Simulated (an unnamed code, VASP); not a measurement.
# TaO2 in two plane-wave programs, part 2 of 2

One calculation is typed for both programs; each brings its own data sets. How far apart do they land? The cell is taken from a series of runs on this material, whose earlier steps may have relaxed, scaled, displaced or heated it; both programs get it as it stands.

VASP 6.6.1 and the unnamed code.

So far: Set-up; the unnamed code: zone-centre phonons, PBE.

## (3) VASP: zone-centre phonons, PBE

Level of this step: PBE; plane waves and PAW (Ta_pv, O) (VASP).

The same cell, functional, mesh and smearing now go to VASP, with its own data sets.

Lines of VASP's logs that name or quote its potential files are left out.

File INCAR:

```
SYSTEM = TaO2
PREC = Accurate
ENCUT = 600
EDIFF = 1E-08
NELM = 120
ISMEAR = 1
SIGMA = 0.15
LREAL = .FALSE.
ALGO = Normal
GGA = PE
NBANDS = 17
LASPH = .TRUE.
LORBIT = 11
LWAVE = .FALSE.
LCHARG = .FALSE.
ISIF = 2
LDIPOL = .TRUE.
IDIPOL = 3
DIPOL = 0.5 0.5 0.353
LVHAR = .TRUE.
IBRION = 8
GGA_COMPAT = .FALSE.
NELMDL = -8
KPAR = 2
```

File POSCAR:

```
TaO2
1.0
    3.0429277057      0.0000000000      0.0000000000
   -1.5214638529      2.6352526950      0.0000000000
    0.0000000000      0.0000000000     28.3080000000
Ta O
1 2
Direct
    0.0000000000      0.0000000000      0.3532570298
    0.3333333333      0.6666666667      0.3928368110
    0.6666666667      0.3333333333      0.3136772486
```

File KPOINTS:

```
Automatic mesh
0
Gamma
18 18 1
0 0 0
```

The projector-augmented-wave data sets are Ta_pv and O (PBE family, release 64).

Command:

```bash
> mpirun -np 2 vasp_std
```

Numbers of over 12 decimals in the logs are rounded to 6 here.

What it wrote:

```text
[banner, memory and clock lines left out]
running    2 mpi-ranks, on    1 nodes
 distrk:  each k-point on    1 cores,    2 groups
 distr:  one band on    1 cores,    1 groups

 POSCAR found type information on POSCAR TaO
 POSCAR found :  2 types and       3 ions
 LDA part: xc-table for (Slater+PW92), standard interpolation
 POSCAR, INCAR and KPOINTS ok, starting setup
 FFT: planning ... GRIDC
 FFT: planning ... GRID_SOFT
 FFT: planning ... GRID
 WAVECAR not read
 entering main loop
       N       E                     dE             d eps       ncg     rms          rms(c)
DAV:   1     0.181060758708E+03    0.18106E+03   -0.11298E+04  1554   0.111E+03
DAV:   2    -0.915578422249E+01   -0.19022E+03   -0.18491E+03  1748   0.247E+02
DAV:   3    -0.332664901942E+02   -0.24111E+02   -0.23798E+02  1683   0.930E+01
DAV:   4    -0.335975263556E+02   -0.33104E+00   -0.32915E+00  1760   0.125E+01
DAV:   5    -0.336017976541E+02   -0.42713E-02   -0.42681E-02  1727   0.134E+00
DAV:   6    -0.336019001735E+02   -0.10252E-03   -0.10244E-03  1751   0.187E-01
DAV:   7    -0.336019035753E+02   -0.34018E-05   -0.34005E-05  1746   0.314E-02
DAV:   8    -0.336019037027E+02   -0.12736E-06   -0.12724E-06  1786   0.577E-03    0.265E+01
DAV:   9    -0.289539028251E+02    0.46480E+01   -0.30986E+01  1537   0.413E+01    0.111E+01
DAV:  10    -0.287417044956E+02    0.21220E+00   -0.31484E+00  1419   0.127E+01    0.749E+00
DAV:  11    -0.286605441332E+02    0.81160E-01   -0.48592E-01  1893   0.607E+00    0.156E+00
DAV:  12    -0.286541406160E+02    0.64035E-02   -0.28640E-02  1678   0.158E+00    0.202E-01
DAV:  13    -0.286537748699E+02    0.36575E-03   -0.28517E-03  1871   0.466E-01    0.737E-02
DAV:  14    -0.286537604999E+02    0.14370E-04   -0.17133E-04  1683   0.128E-01    0.265E-02
[...]
DAV:  21    -0.286540364086E+02   -0.73942E-05   -0.18443E-07  1791   0.146E-03    0.216E-04
DAV:  22    -0.286540407766E+02   -0.43680E-05   -0.17331E-07  1720   0.131E-03    0.161E-04
DAV:  23    -0.286540425526E+02   -0.17760E-05   -0.29399E-08  1609   0.599E-04    0.681E-05
DAV:  24    -0.286540429753E+02   -0.42264E-06   -0.41931E-09  1536   0.218E-04    0.405E-05
DAV:  25    -0.286540431571E+02   -0.18183E-06   -0.69288E-10  1222   0.146E-04    0.196E-05
DAV:  26    -0.286540431768E+02   -0.19675E-07    0.57794E-12  1170   0.599E-05    0.988E-06
DAV:  27    -0.286540431937E+02   -0.16900E-07   -0.15309E-11  1181   0.565E-05    0.308E-06
DAV:  28    -0.286540431976E+02   -0.39381E-08    0.89817E-11  1089   0.206E-05
   1 F= -.28654043E+02 E0= -.28653132E+02  d E =-.273462E-02
 Linear response reoptimize wavefunctions to high precision
DAV:   1    -0.286540431984E+02   -0.82809E-09    0.92905E-11  1239   0.115E-05
DAV:   2    -0.286540431985E+02   -0.16371E-10    0.96949E-11   924   0.234E-06
 Linear response DOF=           4
 Linear response progress:
  Degree of freedom:   1/  4
       N       E                     dE             d eps       ncg     rms          rms(c)
RMM:   1    -0.147237325105E+00   -0.14724E+00    0.99500E+00  3339   0.232E+01
RMM:   2    -0.174143869197E+00   -0.26907E-01   -0.29929E-02  4690   0.144E+00    0.118E-01
RMM:   3    -0.173248183610E+00    0.89569E-03   -0.32073E-03  5307   0.350E-01    0.627E-02
RMM:   4    -0.172328270770E+00    0.91991E-03   -0.38900E-04  6017   0.128E-01    0.195E-02
RMM:   5    -0.172182080999E+00    0.14619E-03   -0.24907E-05  6405   0.344E-02    0.895E-03
RMM:   6    -0.172092164311E+00    0.89917E-04   -0.81837E-07  5769   0.128E-02    0.141E-03
RMM:   7    -0.172086515954E+00    0.56484E-05   -0.27207E-06  6321   0.441E-03    0.660E-04
RMM:   8    -0.172085771181E+00    0.74477E-06   -0.14350E-07  6338   0.194E-03    0.174E-04
RMM:   9    -0.172085806536E+00   -0.35355E-07   -0.81663E-07  6621   0.852E-04    0.902E-05
RMM:  10    -0.172086278475E+00   -0.47194E-06   -0.20514E-07  6311   0.549E-04    0.390E-05
RMM:  11    -0.172086576934E+00   -0.29846E-06   -0.25176E-07  6537   0.416E-04    0.152E-05
RMM:  12    -0.172086489750E+00    0.87184E-07   -0.14974E-07  6599   0.358E-04    0.648E-06
RMM:  13    -0.172086522831E+00   -0.33081E-07   -0.19598E-07  6758   0.327E-04    0.266E-06
RMM:  14    -0.172086543238E+00   -0.20407E-07   -0.17487E-07  6503   0.311E-04    0.142E-06
RMM:  15    -0.172086531447E+00    0.11791E-07   -0.14582E-07  5838   0.303E-04    0.147E-06
RMM:  16    -0.172086532650E+00   -0.12028E-08   -0.12451E-07  4880   0.298E-04    0.173E-06
RMM:  17    -0.172086529809E+00    0.28404E-08   -0.15085E-07  4730   0.295E-04    0.262E-06
RMM:  18    -0.172086531782E+00   -0.19728E-08   -0.12580E-07  4805   0.293E-04    0.232E-06
RMM:  19    -0.172086532674E+00   -0.89255E-09   -0.11968E-07  5063   0.292E-04    0.221E-06
RMM:  20    -0.172086534297E+00   -0.16226E-08   -0.12038E-07  5381   0.291E-04    0.195E-06
RMM:  21    -0.172086533345E+00    0.95184E-09   -0.12269E-07  4673   0.290E-04    0.218E-06
 first order change of Fermi-energy   0.24387E-03
 force on displaced ion       1 direction 1 : -10.072   0.000   0.000
 Linear response progress:
  Degree of freedom:   2/  4
       N       E                     dE             d eps       ncg     rms          rms(c)
RMM:   1    -0.236027268839E+00   -0.23603E+00    0.10322E+01  1506   0.226E+01
RMM:   2    -0.260184320302E+00   -0.24157E-01   -0.40096E-02  2064   0.161E+00    0.343E-01
RMM:   3    -0.248902430321E+00    0.11282E-01   -0.35095E-02  2134   0.917E-01    0.370E-01
RMM:   4    -0.245975386478E+00    0.29270E-02   -0.41880E-03  2138   0.432E-01    0.151E-01
RMM:   5    -0.244545467804E+00    0.14299E-02   -0.37630E-03  2184   0.338E-01    0.514E-02
RMM:   6    -0.244635243302E+00   -0.89775E-04   -0.71978E-04  2302   0.116E-01    0.274E-02
RMM:   7    -0.244833716250E+00   -0.19847E-03   -0.20304E-04  2221   0.730E-02    0.186E-02
RMM:   8    -0.245098491475E+00   -0.26478E-03   -0.43821E-05  2233   0.330E-02    0.417E-03
RMM:   9    -0.245199407181E+00   -0.10092E-03   -0.16233E-05  2248   0.146E-02    0.526E-03
RMM:  10    -0.245320993828E+00   -0.12159E-03   -0.27325E-05  2288   0.171E-02    0.214E-03
RMM:  11    -0.245328350136E+00   -0.73563E-05   -0.21412E-06  2309   0.564E-03    0.108E-03
RMM:  12    -0.245336338140E+00   -0.79880E-05   -0.19214E-06  2341   0.346E-03    0.585E-04
RMM:  13    -0.245331991761E+00    0.43464E-05   -0.45380E-07  2353   0.218E-03    0.453E-04
RMM:  14    -0.245323608736E+00    0.83830E-05    0.32131E-08  2324   0.130E-03    0.137E-04
RMM:  15    -0.245311929537E+00    0.11679E-04    0.20584E-07  2392   0.109E-03    0.221E-04
RMM:  16    -0.245306647969E+00    0.52816E-05    0.36360E-08  2276   0.677E-04    0.108E-04
RMM:  17    -0.245302897468E+00    0.37505E-05   -0.53679E-08  2368   0.451E-04    0.488E-05
RMM:  18    -0.245302218298E+00    0.67917E-06    0.11071E-08  2423   0.307E-04    0.854E-06
RMM:  19    -0.245301822260E+00    0.39604E-06   -0.84773E-08  2404   0.300E-04    0.585E-06
RMM:  20    -0.245301819037E+00    0.32232E-08   -0.42227E-08  2559   0.229E-04    0.605E-06
 first order change of Fermi-energy   0.24239E+00
 force on displaced ion       1 direction 3 :  -0.000  -0.000 -43.686
 Linear response progress:
  Degree of freedom:   3/  4
       N       E                     dE             d eps       ncg     rms          rms(c)
RMM:   1    -0.361343846024E+00   -0.36134E+00    0.31203E-01 12792   0.403E+00
RMM:   2    -0.355404965888E+00    0.59389E-02   -0.11404E-02  9236   0.768E-01    0.234E-01
RMM:   3    -0.356858358084E+00   -0.14534E-02   -0.14141E-03  9331   0.208E-01    0.130E-01
RMM:   4    -0.358880545122E+00   -0.20222E-02   -0.46056E-04  8605   0.150E-01    0.233E-02
RMM:   5    -0.358900574796E+00   -0.20030E-04   -0.41860E-05 10485   0.335E-02    0.741E-03
RMM:   6    -0.358857268752E+00    0.43306E-04   -0.40814E-06 10455   0.911E-03    0.695E-03
RMM:   7    -0.358851652754E+00    0.56160E-05   -0.62305E-07 11599   0.263E-03    0.523E-03
RMM:   8    -0.358855570911E+00   -0.39182E-05   -0.55851E-07  9568   0.201E-03    0.261E-03
RMM:   9    -0.358852866571E+00    0.27043E-05    0.47673E-08 10354   0.684E-04    0.952E-04
RMM:  10    -0.358853782419E+00   -0.91585E-06   -0.72434E-08 11399   0.409E-04    0.299E-04
RMM:  11    -0.358854789520E+00   -0.10071E-05   -0.30774E-08 10168   0.324E-04    0.182E-04
RMM:  12    -0.358854516383E+00    0.27314E-06   -0.92571E-08 11155   0.256E-04    0.604E-05
RMM:  13    -0.358854505627E+00    0.10755E-07   -0.81054E-08 11624   0.238E-04    0.286E-05
RMM:  14    -0.358854504378E+00    0.12488E-08   -0.81133E-08 11143   0.233E-04    0.484E-06
 first order change of Fermi-energy   0.10625E-03
 force on displaced ion       2 direction 1 :  -5.554   0.001   0.001
 Linear response progress:
  Degree of freedom:   4/  4
       N       E                     dE             d eps       ncg     rms          rms(c)
RMM:   1    -0.416877813524E+00   -0.41688E+00    0.26533E-01  3076   0.430E+00
RMM:   2    -0.389719908738E+00    0.27158E-01   -0.14798E-02  2312   0.880E-01    0.452E-01
RMM:   3    -0.389360701247E+00    0.35921E-03   -0.81423E-03  2150   0.482E-01    0.262E-01
[... 8 lines left out ...]
RMM:  12    -0.390014113924E+00    0.35032E-05   -0.20434E-07  2330   0.950E-04    0.146E-04
RMM:  13    -0.390007309370E+00    0.68046E-05   -0.12089E-07  2398   0.102E-03    0.117E-04
RMM:  14    -0.390005068691E+00    0.22407E-05   -0.31148E-08  2310   0.459E-04    0.846E-05
RMM:  15    -0.390001626017E+00    0.34427E-05    0.12163E-08  2460   0.427E-04    0.577E-05
RMM:  17    -0.389999149070E+00    0.12703E-05   -0.51111E-09  2454   0.287E-04    0.138E-05
RMM:  18    -0.389998737606E+00    0.41146E-06   -0.57504E-09  2383   0.226E-04    0.667E-06
RMM:  19    -0.389998592664E+00    0.14494E-06    0.12680E-08  2489   0.210E-04    0.282E-06
RMM:  20    -0.389998622652E+00   -0.29989E-07    0.25322E-08  2495   0.204E-04    0.400E-06
RMM:  21    -0.389998693241E+00   -0.70588E-07    0.34446E-08  2488   0.183E-04    0.901E-07
RMM:  22    -0.389998744200E+00   -0.50960E-07    0.33720E-08  2397   0.177E-04    0.668E-07
RMM:  23    -0.389998778973E+00   -0.34773E-07    0.41101E-08  2375   0.175E-04    0.269E-07
RMM:  24    -0.389998785623E+00   -0.66498E-08    0.34246E-08  2250   0.173E-04    0.168E-07
 first order change of Fermi-energy  -0.32768E+01
 force on displaced ion       2 direction 3 :   0.000  -0.000 -16.066
 Linear response finished
```

From OUTCAR (step 3):

```text
ion  position               nearest neighbor table
   1  0.000  0.000  0.353-   3 2.08   2 2.08   3 2.08   2 2.08   3 2.08   2 2.08
   2  0.333  0.667  0.393-   1 2.08   1 2.08   1 2.08
   3  0.667  0.333  0.314-   1 2.08   1 2.08   1 2.08

  LATTYP: Found a hexagonal cell.
 ALAT       =     3.0429277057
 C/A-ratio  =     9.3028828608

 Subroutine GETGRP returns: Found 12 space group operations
 (whereof  6 operations were pure point group operations)

The static configuration has the point symmetry C_3v.
 The point group associated with its full space group is D_3d.

 Found     37 irreducible k-points:

   k-points           NKPTS =     37   k-points in BZ     NKDIM =     37   number of bands    NBANDS=     17

   dimension x,y,z NGX =    24 NGY =   24 NGZ =  240
   dimension x,y,z NGXF=    48 NGYF=   48 NGZF=  480

   ENCUT  =  600.0 eV  44.10 Ry    6.64 a.u.   6.08  6.08 56.54*2*pi/ulx,y,z

   NELECT =      23.0000    total number of electrons

 k-points in reciprocal lattice and weights: Automatic mesh
   0.00000000  0.00000000  0.00000000       0.003
   0.05555556  0.00000000  0.00000000       0.019
   0.11111111  0.00000000  0.00000000       0.019
   0.16666667  0.00000000  0.00000000       0.019
   0.22222222  0.00000000  0.00000000       0.019
   0.27777778  0.00000000  0.00000000       0.019
   0.33333333  0.00000000  0.00000000       0.019
   0.38888889  0.00000000  0.00000000       0.019
   0.44444444  0.00000000  0.00000000       0.019
[...]
0.33333333  0.27777778  0.00000000       0.037
   0.33333333  0.33333333  0.00000000       0.006

 dipolmoment           0.000000      0.000000     -0.000000 electrons x Angstroem

 average (electrostatic) potential at core
       1 -48.3477       2 -80.5829       3 -80.5829

  Total        0.1700070      0.1700070      0.0376824     -0.0000000      0.0000000      0.0000000
  in kB        1.1999258      1.1999258      0.2659662     -0.0000000      0.0000000      0.0000000
  external PRESSURE =       0.8886059 kB  Pullay stress =       0.0000000 kB

  energy-cutoff  :      600.00
  volume of cell :      227.00
      direct lattice vectors                 reciprocal lattice vectors
     3.042927706  0.000000000  0.000000000     0.328630877  0.189735125  0.000000000
    -1.521463853  2.635252695  0.000000000     0.000000000  0.379470250  0.000000000
     0.000000000  0.000000000 28.308000000     0.000000000  0.000000000  0.035325703

 POSITION                                       TOTAL-FORCE (eV/Angst)
 -----------------------------------------------------------------------------------
      0.00000      0.00000     10.00000        -0.000000      0.000000     -0.000000
     -0.00000      1.75684     11.12042         0.000000     -0.000000      0.055081
      1.52146      0.87842      8.87958         0.000000      0.000000     -0.055081
 -----------------------------------------------------------------------------------
    total drift:                                0.000000      0.000000     -0.000056

 Eigenvectors and eigenvalues of the dynamical matrix
 ----------------------------------------------------

   1 f  =   17.070473 THz   107.256944 2PiTHz  569.409681 cm-1    70.597771 meV
             X         Y         Z           dx          dy          dz
      0.000000  0.000000 10.000000     0.000000    0.000000    0.000000
     -0.000000  1.756835 11.120424     0.000000    0.000000   -0.707107
      1.521464  0.878418  8.879576    -0.000000   -0.000000    0.707107

   2 f  =   16.169612 THz   101.596666 2PiTHz  539.360185 cm-1    66.872110 meV
             X         Y         Z           dx          dy          dz
      0.000000  0.000000 10.000000     0.000000    0.000000    0.484355
     -0.000000  1.756835 11.120424     0.000000    0.000000   -0.618628
      1.521464  0.878418  8.879576    -0.000000   -0.000000   -0.618628

   3 f  =    9.627069 THz    60.488656 2PiTHz  321.124445 cm-1    39.814339 meV
             X         Y         Z           dx          dy          dz
      0.000000  0.000000 10.000000    -0.000000    0.000000   -0.000000
     -0.000000  1.756835 11.120424    -0.569989    0.418465   -0.000000
      1.521464  0.878418  8.879576     0.569989   -0.418465   -0.000000

   4 f  =    9.627069 THz    60.488656 2PiTHz  321.124445 cm-1    39.814339 meV
             X         Y         Z           dx          dy          dz
      0.000000  0.000000 10.000000     0.000000    0.000000    0.000000
     -0.000000  1.756835 11.120424    -0.418465   -0.569989    0.000000
      1.521464  0.878418  8.879576     0.418465    0.569989    0.000000

   5 f  =    9.517883 THz    59.802625 2PiTHz  317.482413 cm-1    39.362785 meV
             X         Y         Z           dx          dy          dz
      0.000000  0.000000 10.000000    -0.312365    0.229329   -0.000000
     -0.000000  1.756835 11.120424     0.525451   -0.385770   -0.000000
      1.521464  0.878418  8.879576     0.525451   -0.385770   -0.000000

   6 f  =    9.517883 THz    59.802625 2PiTHz  317.482413 cm-1    39.362785 meV
             X         Y         Z           dx          dy          dz
      0.000000  0.000000 10.000000    -0.229329   -0.312365    0.000000
     -0.000000  1.756835 11.120424     0.385770    0.525451    0.000000
      1.521464  0.878418  8.879576     0.385770    0.525451    0.000000

   7 f/i=    0.001431 THz     0.008992 2PiTHz    0.047739 cm-1     0.005919 meV
             X         Y         Z           dx          dy          dz
      0.000000  0.000000 10.000000    -0.146761    0.910108    0.000000
     -0.000000  1.756835 11.120424    -0.043622    0.270516    0.000000
      1.521464  0.878418  8.879576    -0.043622    0.270516    0.000000

   8 f/i=    0.001431 THz     0.008992 2PiTHz    0.047739 cm-1     0.005919 meV
             X         Y         Z           dx          dy          dz
      0.000000  0.000000 10.000000    -0.910108   -0.146761   -0.000000
     -0.000000  1.756835 11.120424    -0.270516   -0.043622    0.000000
      1.521464  0.878418  8.879576    -0.270516   -0.043622   -0.000000

   9 f/i=    1.745715 THz    10.968653 2PiTHz   58.230795 cm-1     7.219695 meV
             X         Y         Z           dx          dy          dz
      0.000000  0.000000 10.000000     0.000000   -0.000000    0.874872
     -0.000000  1.756835 11.120424     0.000000   -0.000000    0.342491
      1.521464  0.878418  8.879576     0.000000   -0.000000    0.342491

 ELASTIC MODULI CONTR FROM IONIC RELAXATION (kBar)
 Direction    XX          YY          ZZ          XY          YZ          ZX
 --------------------------------------------------------------------------------
 XX        -410.8720    -42.4778   -289.9458      0.0000    124.0837     -0.0000
 YY         -42.4778   -410.8720   -289.9458      0.0000   -124.0837      0.0000
 ZZ        -289.9458   -289.9458   -370.8772      0.0000     -0.0000      0.0000
 XY           0.0000      0.0000      0.0000   -184.1971      0.0000    152.0488
 YZ         124.0837   -124.0837     -0.0000      0.0000    -83.5885      0.0000
 ZX          -0.0000      0.0000      0.0000    152.0488      0.0000   -125.5113
 --------------------------------------------------------------------------------

 vacuum level on the upper side and lower side of the slab         1.663         1.663
```

This run has no spin polarisation. Its electron count is odd, so without a moment it is a metal by construction. Energies printed during the response cycles are not total energies of the cell.

## (4) Differences

Known differences besides the potentials themselves: the unnamed code cuts the interaction across the vacuum, VASP repeats the sheet with a dipole correction (LDIPOL); the data sets hold 25 valence electrons in the unnamed code (on its default PAW (the set named soft_2) files) and 23 in VASP; the cutoff is 420 eV in the unnamed code and 600 eV in VASP. Total energies have different zeros and are not compared.

The two programs side by side:

```csv
quantity,unnamed code,VASP,difference
frequency 1 of the sorted lists (cm⁻¹),0.0,-58.2,+58.2
```

That frequency is where the two lists differ most. Here are all the zone-centre modes by rising frequency (cm⁻¹; imaginary ones negative). Three are rigid translations and should lie at zero:

```csv
program,modes
unnamed code,"0.0, 0.0, 0.0, 313.2, 313.2, 316.4, 316.4, 568.3, 593.7"
VASP,"-58.2, 0.0, 0.0, 317.5, 317.5, 321.1, 321.1, 539.4, 569.4"
```

Not compared: the zone-centre modes one by one (VASP has an acoustic mode far from zero). Where the cell holds vacuum, a pressure given here is an average over it and none of the material.

## (5) Outcome

```json
{
 "difference in frequency 1 of the sorted lists (zone-centre phonons, PBE)": "58 cm⁻¹"
}
```

The difference in frequency 1 of the sorted lists is 58 cm⁻¹ (zone-centre phonons, PBE). The data sets hold unlike numbers of valence electrons (25 in the unnamed code and 23 in VASP), so part of the differences may come from the potentials. What causes the difference of the zone-centre phonons, PBE pair stays open here. How closely two codes agree says nothing of how well the functional describes the real material.

## Rerun: the dipole correction in a response run

The input of VASP's phonon run in step 3 combines linear response (IBRION = 8) with the dipole correction (LDIPOL). VASP doesn't warn of that, but in this version the combination can spoil the modes that move atoms along the normal. The modes show it: a free slab can be moved in any direction at no cost, so three of them must be zero, yet only two lie within 10 cm⁻¹ of zero.

The rerun leaves the dipole correction out. Changes to INCAR:

```diff
-LDIPOL = .TRUE.
-IDIPOL = 3
-DIPOL = 0.5 0.5 0.353
-LVHAR = .TRUE.
-KPAR = 2
+KPAR = 4
```

KPAR shares the k points among the ranks. Before and after:

| run | LDIPOL |
| --- | --- |
| first run | on |
| rerun | off |
| finite displacements | on |

The modes in cm⁻¹, with imaginary ones negative and each column sorted, so that a row need not be the same vibration throughout:

| no. | first run | rerun | finite displacements | unnamed code, unchanged |
| --- | --- | --- | --- | --- |
| 1 | -58.2 | 0.0 | -0.3 | 0.0 |
| 2 | 0.0 | 0.0 | -0.3 | 0.0 |
| 3 | 0.0 | 0.0 | 0.0 | 0.0 |
| 4 | 317.5 | 317.5 | 317.6 | 313.2 |
| 5 | 317.5 | 317.5 | 317.6 | 313.2 |
| 6 | 321.1 | 321.1 | 320.8 | 316.4 |
| 7 | 321.1 | 321.1 | 320.8 | 316.4 |
| 8 | 539.4 | 567.3 | 567.6 | 568.3 |
| 9 | 569.4 | 590.8 | 593.9 | 593.7 |

Finite displacements (IBRION = 6) are an independent check, and do work with the dipole correction. Row by row, the rerun and that check differ by at most 3.1 cm⁻¹. The first run was on 2 MPI ranks of Intel Xeon Platinum 8559C (Emerald Rapids), shared host. The new runs used another build of VASP 6.6.1, on 4 MPI ranks of AMD EPYC (Zen 3) in a virtual machine, shared host.

Row by row, the first run and the rerun differ most at no. 1 (-58.2 against 0.0 cm⁻¹), no. 8 (539.4 against 567.3 cm⁻¹) and no. 9 (569.4 against 590.8 cm⁻¹). Row by row, the rerun and the unnamed code differ by at most 4.8 cm⁻¹. The new values replace the first ones. The other numbers above are still those of the first settings.

[Lines on the potential files, build, host, timing and source positions are cut from VASP's logs without a mark.]

[Logs are printed without paths, hosts, clocks, repeated set-up lines and the standing remarks that a program may print on its own settings, such as how far it seeks lower states.]

[Hosts, paths, dates, database ids (printed as entryN), source tags and the programs' standing remarks are cut or masked in the printed files.]

[VASP runs that did not converge can be left out without a line of their own.]
